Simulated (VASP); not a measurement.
SiTe3: relaxation of cell and atoms with PBE

Crystal: SiTe3.

```
CELL_PARAMETERS angstrom
-3.21767 3.21767 3.21767
3.21767 -3.21767 3.21767
3.21767 3.21767 -3.21767
ATOMIC_POSITIONS crystal
Si 0.00000 0.00000 0.00000
Te 0.00000 0.50000 0.50000
Te 0.50000 0.00000 0.50000
Te 0.50000 0.50000 0.00000
```

* Program: VASP 6.6.1
* Task: relaxation of cell and atoms
* Functional: PBE
* Potentials or basis: VASP PAW PBE potentials, release 64 (Si, Te)
* Cutoff: 600 eV
* k mesh: 4 × 4 × 4
* Occupations: gaussian, width 0.1 eV
* Spin: no spin polarisation
* Dipole correction: no
* Further INCAR settings: ALGO = Normal; EDIFF = 1e-07; IBRION = 2; EDIFFG = -0.04; NSW = 90; ISIF = 3

- Relaxed volume: 29.47 Å³/atom
- Relaxed cell: a = 5.350 Å, b = 5.350 Å, c = 5.350 Å, α = 109.47°, β = 109.47°, γ = 109.47°
- Space group after relaxing (to 0.05 Å): Im-3m (No. 229)
- Energy gained by relaxing: 60.8 meV/atom
- Ionic steps: 3
- Pressure after relaxing: 0.0 GPa

Step by step:
```csv
step,energy change (eV),largest force (eV/Å),pressure (GPa),volume (Å³)
1,0.0000,0.0000,-4.56,133.25
2,-0.2371,0.0000,0.93,115.79
3,-0.2433,0.0000,0.03,117.90
```

Final structure:
```
CELL_PARAMETERS angstrom
-3.08898 3.08898 3.08898
3.08898 -3.08898 3.08898
3.08898 3.08898 -3.08898
ATOMIC_POSITIONS crystal
Si 0.00000 0.00000 0.00000
Te 0.00000 0.50000 0.50000
Te 0.50000 0.00000 0.50000
Te 0.50000 0.50000 0.00000
```

Levels at points of the mesh, in eV from the Fermi level:
| k point | band 7 | band 8 | band 9 | band 10 | band 11 | band 12 | band 13 | band 14 | band 15 |
| --- | --- | --- | --- | --- | --- | --- | --- | --- | --- |
| (0.00, 0.00, 0.00) | -5.09 | -3.86 | -3.86 | -3.86 | 1.77 | 1.77 | 1.78 | 1.78 | 1.78 |
| (0.50, 0.00, 0.00) | -2.90 | -2.33 | -2.30 | -2.29 | -1.18 | -0.14 | 0.20 | 0.55 | 2.64 |
| (0.50, 0.50, 0.50) | -5.72 | -2.71 | -2.71 | -2.71 | 2.88 | 2.88 | 2.88 | 4.02 | 4.02 |

Run time: 43 s on 1 thread of AMD EPYC 9R45 96-Core Processor (Zen 5) (shared host), peak memory 0.3 GiB.

Caveat: the bands computed are all filled at some k points, so no gap is given; spin-orbit coupling is left out, which moves the levels of the heavy elements.

Refining the calculation:

There is a warning in the output of the VASP run above:

```
Your highest band is occupied at some k-points! Unless you are
performing a calculation for an insulator or semiconductor, without
unoccupied bands, you have included TOO FEW BANDS!! Please increase
the parameter NBANDS in file INCAR to ensure that the highest band
is unoccupied at all k-points. It is always recommended to include
a few unoccupied bands to accelerate the convergence of
molecular-dynamics runs (even for insulators or semiconductors),
since the presence of unoccupied bands improves wavefunction
prediction and helps to suppress 'band-crossings'.
```

With 15 bands the highest one wasn't always empty. A run without an empty band can't tell whether further states should be occupied, and if they should, its results are off.

The run was repeated with this line in the INCAR, and nothing else changed:

```
NBANDS = 21
```

The warning no longer appears.

|  | first run | second run |
| --- | --- | --- |
| energy per atom, σ → 0 (eV) | -3.4621 | -3.4648 |
| relaxed volume per atom (Å³) | 29.47 | 29.42 |
| relaxed length of the first cell vector (Å) | 5.350 | 5.347 |

With the change the energy per atom falls by 0.0027 eV. As far as this setting goes, the second run's values are the better ones. But the second run ends far from its input cell, whose plane waves it kept, so it should be relaxed again from there. The other settings and the input cell are as before, and weren't tested.

Both runs used VASP 6.6.1, the later one in a build with local bug fixes that don't change this comparison. The second took 60 s on one core of an Intel Xeon 6975P-C, on a shared host.

The run was launched with:

```sh
cat potpaw_PBE.64/Si/POTCAR potpaw_PBE.64/Te/POTCAR > POTCAR
mpirun -np 1 vasp_std > vasp.out
```
